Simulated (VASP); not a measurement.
# Ta2O5: excitons from the Bethe-Salpeter equation, part 5 of 5

Wanted: the lowest vertical excitons of Ta2O5 and its absorption. The cell has space group Pmmm. The start is a cell from a database of measured crystal structures.

VASP 6.6.1, plane waves and PAW; the level of theory is named at each step.

So far, lowest excitation (eV): step 5 (BSE, Tamm-Dancoff, BSE on G0W0 on LDA) 1.47; step 6 (without the electron-hole attraction) 1.75.

## 7. Independent quasiparticles

This step: BSE on G0W0 on LDA, independent quasiparticles; plane waves and PAW (Ta_sv_GW, O_GW) (VASP 6.6.1).

With LADDER and LHARTREE off the pairs don't interact at all, so the lowest line must equal the direct gap.

Input file INCAR:

```
SYSTEM = Ta2O5
PREC = Accurate
ENCUT = 440
ISMEAR = 0
SIGMA = 0.01
LREAL = .FALSE.
GGA = CA
NBANDS = 208
LASPH = .TRUE.
ALGO = BSE
NBANDSO = 4
NBANDSV = 4
OMEGAMAX = 25
NEDOS = 1000
CSHIFT = 0.1
PRECFOCK = Fast
LWAVE = .FALSE.
LCHARG = .FALSE.
ENCUTGW = 100
ANTIRES = 0
LADDER = .FALSE.
LHARTREE = .FALSE.
```

Input file POSCAR:

```
Ta2O5
1.0
    3.6770000000      0.0000000000      0.0000000000
    0.0000000000      3.8970000000      0.0000000000
    0.0000000000      0.0000000000      6.2170000000
Ta O
2 5
Direct
    0.5000000000      0.0000000000      0.5000000000
    0.0000000000      0.0000000000      0.0000000000
    0.0000000000      0.0000000000      0.3190000000
    0.0000000000      0.0000000000      0.6810000000
    0.5000000000      0.5000000000      0.5000000000
    0.5000000000      0.0000000000      0.0000000000
    0.0000000000      0.5000000000      0.0000000000
```

Input file KPOINTS:

```
Automatic mesh
0
Gamma
6 6 4
0 0 0
```

PAW data sets: Ta_sv_GW and O_GW (LDA family, release 64).

Launch:

```bash
mpirun -np 8 vasp_std
```

The program printed:

```text
[banner, memory and clock lines left out]
 LDA part: xc-table for (Slater(with rela. corr.)+CA(PZ))
 , standard interpolation
 found WAVECAR, reading the header
 POSCAR, INCAR and KPOINTS ok, starting setup
 FFT: planning ... GRIDC
 FFT: planning ... GRID_SOFT
 FFT: planning ... GRID
 reading WAVECAR
 the WAVECAR file was read successfully
 initial charge from wavefunction
 available memory per node:     89.97 GB, setting MAXMEM to     92131

 Doing            0  frequencies on each core in blocks of            0
 parallelization over k-points
 Using distributed matrix
 Using distributed eigensolver
 allocating two-electron 4 orbital integral table    4    4    4    4
 BSE setting up matrix
 available memory per node:     89.71 GB, setting MAXMEM to     91863
 Calculate matrix elements of the BSE Hamiltonian:
 Workload is divided into blocks of two-electron 4 orbital integrals computed in
  parallel.
 Each block/integral has dimensions  of (   4,   4,   4,   4) orbitals
 Total number of blocks/integrals:                10440
 Number of spins:                                     1
 Number of kpoints:                                 144
 Spin channel:                                        1
  Number of blocks of unoccupied bands:               1
  Number of blocks of occupied bands:                 1
 Number of rows/columns of blocks:                  144

                                                        Time (sec)
               Integrals                 Ranks       Real         CPU
  [         1 -       1152/     10440]     8         0.26        0.00
  [      1153 -       2304/     10440]     8         0.52        0.00
  [      2305 -       3456/     10440]     8         0.79        0.00
  [      3457 -       4608/     10440]     8         1.09        0.00
  [      4609 -       5760/     10440]     8         1.40        0.00
  [      5761 -       6912/     10440]     8         1.70        0.00
  [      6913 -       8064/     10440]     8         1.99        0.00
  [      8065 -       9216/     10440]     8         2.24        0.00
  [      9217 -      10368/     10440]     8         2.53        0.00
  [     10369 -      10440/     10440]     8         2.57        0.00

[... 7 parts as in an earlier step ...]
```

The job ended after 11 s (8 MPI ranks of AMD EPYC 7R43, shared host; peak memory 2.7 GiB).

From OUTCAR (step 7):

```text
   NELECT =      56.0000    total number of electrons

 E-fermi :   4.8424

[... 8 parts as in an earlier step ...]

[... 2 further parts left out ...]
```

The imaginary dielectric function has structure finer than the step of the table below, so its rows give means over 0.5 eV, whole bins alone (the curve runs from 0 to 25 eV). Peaks (eV: height): xx 4.75: 3.21, 6.38: 2.26, 7.18: 5.74, 7.63: 3.82; yy 4.00: 5.56, 4.55: 6.56, 6.18: 3.10; zz 3.00: 1.78, 3.88: 5.09, 5.38: 2.01, 7.18: 1.81.

From 4 filled and 4 empty bands alone, without any pair above OMEGAMAX = 25 eV, so strength is missing wherever others contribute; lines are broadened by CSHIFT, which also makes the tail under the first line. Imaginary dielectric function against photon energy; means over each step:

```
photon energy (eV)       xx       yy       zz
               0.5  0.00576   0.0154  0.00766
               1.0   0.0131   0.0418   0.0176
               1.5   0.0261    0.277   0.0352
               2.0   0.0886    0.437    0.105
               2.5    0.382    0.498    0.440
               3.0    0.588     1.86     1.27
               3.5    0.778     2.99     1.84
               4.0    0.923     4.05     3.21
               4.5     2.04     4.49     1.45
               5.0     2.50     2.22     1.50
               5.5     1.69     1.95     1.60
               6.0     1.29     2.53     1.38
               6.5     1.73     1.57    0.689
               7.0     3.42    0.843     1.23
               7.5     3.43    0.357    0.669
               8.0     2.45   0.0973    0.771
               8.5    0.444   0.0486    0.455
               9.0    0.108   0.0270   0.0602
               9.5   0.0561   0.0193   0.0272
              10.0   0.0355   0.0147   0.0171
              10.5   0.0248   0.0116   0.0122
              11.0   0.0184  0.00937  0.00924
              11.5   0.0142  0.00774  0.00727
              12.0   0.0113  0.00649  0.00592
              12.5  0.00919  0.00552  0.00488
              13.0  0.00763  0.00473  0.00411
              13.5  0.00642  0.00410  0.00351
              14.0  0.00544  0.00358  0.00301
              14.5  0.00470  0.00314  0.00262
              15.0  0.00410  0.00278  0.00229
              15.5  0.00359  0.00248  0.00202
              16.0  0.00316  0.00222  0.00180
              16.5  0.00280  0.00200  0.00161
              17.0  0.00250  0.00180  0.00145
              17.5  0.00224  0.00164  0.00130
              18.0  0.00203  0.00148  0.00118
              18.5  0.00184  0.00135  0.00108
              19.0  0.00166  0.00124   9.8e-4
              19.5  0.00152  0.00113   9.0e-4
              20.0  0.00138  0.00104   8.0e-4
              20.5  0.00126   9.6e-4   7.5e-4
              21.0  0.00116   9.0e-4   7.0e-4
              21.5  0.00108   8.0e-4   6.4e-4
              22.0   1.0e-3   7.8e-4   6.0e-4
              22.5   9.1e-4   7.0e-4   5.5e-4
              23.0   8.5e-4   6.8e-4   5.0e-4
              23.5   8.0e-4   6.0e-4   5.0e-4
              24.0   7.3e-4   6.0e-4   4.4e-4
              24.5   7.0e-4   5.3e-4   4.0e-4
```

The lowest excitation lies at 1.752 eV, +287 meV against the Tamm-Dancoff singlet. Peak heights aren't converged with the mesh, least of all at the onset.

## 8. Summary

This step: BSE on G0W0 on LDA; plane waves and PAW (VASP 6.6.1).

Derived from the runs above.

Cost is wall time times ranks on a shared host, for this step alone, without the steps before it. Excitations by level:

| level | first excitation (eV) | cost (core minutes) |
| --- | --- | --- |
| BSE, Tamm-Dancoff | 1.465 | 5.87 |
| without the electron-hole attraction | 1.752 | 4 |
| independent quasiparticles | 1.752 | 1.41 |

## 9. Summary of results

| Item | Value |
| --- | --- |
| BSE, Tamm-Dancoff | lowest vertical excitation 1.465 eV; direct gap 1.752 eV |
| without the electron-hole attraction | lowest vertical excitation 1.752 eV; direct gap 1.752 eV |
| independent quasiparticles | lowest vertical excitation 1.752 eV; direct gap 1.752 eV |

The Bethe-Salpeter equation puts the lowest vertical singlet excitation at 1.465 eV, 0.29 eV below the direct gap of 1.752 eV; the states within 10 meV of it carry 100 % of the strength of the strongest such group among the lowest 40 states. The attraction moves the centre of weight of eps2 xx over the computed range by -0.64 eV against the run without the attraction, a shift that holds the same mesh error. The binding energy was not obtained: in a well-screened crystal the exciton spreads over many cells, and on this mesh its distance from the gap is set by the mesh and is far too large. On such a mesh the heights of single peaks aren't converged either. Bands, response cutoff and mesh of the GW step weren't tested in this session. Only vertical pairs enter; the least gap on the mesh is indirect, 1.523 eV, and its phonon-assisted absorption is absent. Only the bands set by NBANDSO and NBANDSV form pairs, and any pair above OMEGAMAX = 25 eV is dropped, so the spectrum is that of this window; the window can cut degenerate bands, and the ratio of directions in the curves is that of the window, not of the crystal. VASP warned in the GW step that its automatic frequency mesh may not suit quasiparticle energies. Spin-orbit coupling is left out; with Ta in the cell it can split or shift band edges, by an amount that depends on which atoms form them and isn't tested here. The given cell is kept, although it stands at -5.3 GPa at LDA and ENCUT = 440 eV, which holds the mismatch of the given cell with this functional and any basis-set error. The atoms weren't relaxed and carry forces of up to 0.83 eV/Å at LDA in the first static run, so the numbers belong to the given coordinates, and a relaxation would change them. Not tabulated here, as repeats of values shown or as unfit to read for their mesh, reference level or band range: eps2 curves (empty bands); eps1 curves and static values (BSE, empty bands, independent quasiparticles, without the electron-hole attraction); exciton binding energies (BSE); line lists of runs without attraction (independent quasiparticles, without the electron-hole attraction).

## Rerun on a finer frequency grid

The run discussed here is shown in an earlier part, not in this one.

One thing was left open. The log of the G0W0 run says:

```text
 -----------------------------------------------------------------------------
|                                                                             |
|           W    W    AA    RRRRR   N    N  II  N    N   GGGG   !!!           |
|           W    W   A  A   R    R  NN   N  II  NN   N  G    G  !!!           |
|           W    W  A    A  R    R  N N  N  II  N N  N  G       !!!           |
|           W WW W  AAAAAA  RRRRR   N  N N  II  N  N N  G  GGG   !            |
|           WW  WW  A    A  R   R   N   NN  II  N   NN  G    G                |
|           W    W  A    A  R    R  N    N  II  N    N   GGGG   !!!           |
|                                                                             |
|     Automatic setting of frequency mesh for GW failed. Frequency mesh       |
|     properly not suitable for determining QP energies. Consider             |
|     increasing number of kpoints.                                           |
|                                                                             |
 -----------------------------------------------------------------------------
```

With NOMEGA = 48 and the range left to VASP, the grid reaches 406 eV, and near 10 eV its points lie 0.90 eV apart. Its first step, 1.05 eV, is too large beside a starting gap of 0.11 eV. The warning suggests more k points, but the grid itself can be refined on the same mesh. A coarse grid also brings a wide broadening, because the default CSHIFT goes as OMEGAMAX/NOMEGA, and that shifts the quasiparticle levels.

The cure is more frequencies, with the end of the grid's dense part (OMEGAMAX) set by hand. CSHIFT is fixed as well, or the broadening would change with every grid. After a fresh ground state and empty bands, the GW step runs with these changes:

```diff
-NOMEGA = 48
+NOMEGA = 768
+MAXMEM = 1400
+OMEGAMAX = 30
+CSHIFT = 0.2
```

MAXMEM only caps each rank's memory. One finer run alone wouldn't show convergence, so it is part of a series:

| run | NOMEGA | OMEGAMAX (eV) | CSHIFT (eV) | spacing near 10 eV (eV) | grid warning | gap (eV) | wall time |
| --- | --- | --- | --- | --- | --- | --- | --- |
| first run | 48 | default | default | 0.90 | yes | 1.523 | 77 min |
| the same again | 48 | default | default | 0.90 | yes | 1.524 | 27 min |
| test | 192 | 30 | 0.4 | 0.12 | yes | 1.227 | 29 min |
| test | 192 | 30 | 0.2 | 0.12 | yes | 1.194 | 20 min |
| test | 384 | 30 | 0.2 | 0.06 | yes | 1.188 | 25 min |
| rerun | 768 | 30 | 0.2 | 0.04 | no | 1.182 | 25 min |
| test | 768 | 30 | 0.1 | 0.04 | no | 1.164 | 29 min |

Doubling the grid from 384 to 768 points moves the gap by 7 meV, and the warning is gone. Halving the broadening from 0.4 to 0.2 eV moves it by 32 meV, and halving it again by 18 meV. So the frequency integration is now good to about 0.05 eV. Differences are taken before rounding. The first run was on 8 MPI ranks of AMD EPYC 7R43 (Zen 3), shared host. The new runs used another build of VASP 6.6.1, on 26 MPI ranks of AMD EPYC (Zen 4) in a virtual machine, shared host.

The Bethe-Salpeter steps read the quasiparticle levels and the screening, so they were run again on the new ones:

| step | lowest excitation, first (eV) | rerun (eV) | below the direct gap, first (eV) | below it, rerun (eV) | wall time |
| --- | --- | --- | --- | --- | --- |
| BSE, Tamm-Dancoff | 1.465 | 1.118 | 0.287 | 0.251 | 44 s → 13 s |
| without the electron-hole attraction | 1.752 | 1.369 | 0.000 | 0.000 | 30 s → 9.3 s |
| independent quasiparticles | 1.752 | 1.369 | 0.000 | 0.000 | 11 s → 5 s |

The quasiparticle gap on this mesh is 1.18 eV, not 1.52 eV: the first grid put it 0.34 eV (29 %) too high. The smallest direct gap goes from 1.75 to 1.37 eV. Anything else that rests on VASP's first quasiparticle levels still carries the first grid's error. The reruns keep the bands, response cutoff and k mesh of the first, so they say nothing about convergence in those.

[Lines on the potential files, build, host, timing and source positions are cut from VASP's logs without a mark.]

[Logs are printed without paths, hosts, clocks, repeated set-up lines and the standing remarks that a program may print on its own settings, such as how far it seeks lower states.]

[Hosts, paths, dates, database ids (printed as entryN), source tags and the programs' standing remarks are cut or masked in the printed files.]

[Pressures printed for these runs are not shown converged in the cutoff: they can be off by several GPa and have the wrong sign.]

[In band tables of VASP the shares of atoms and orbitals are scaled to a sum of 1 inside the atoms' spheres.]
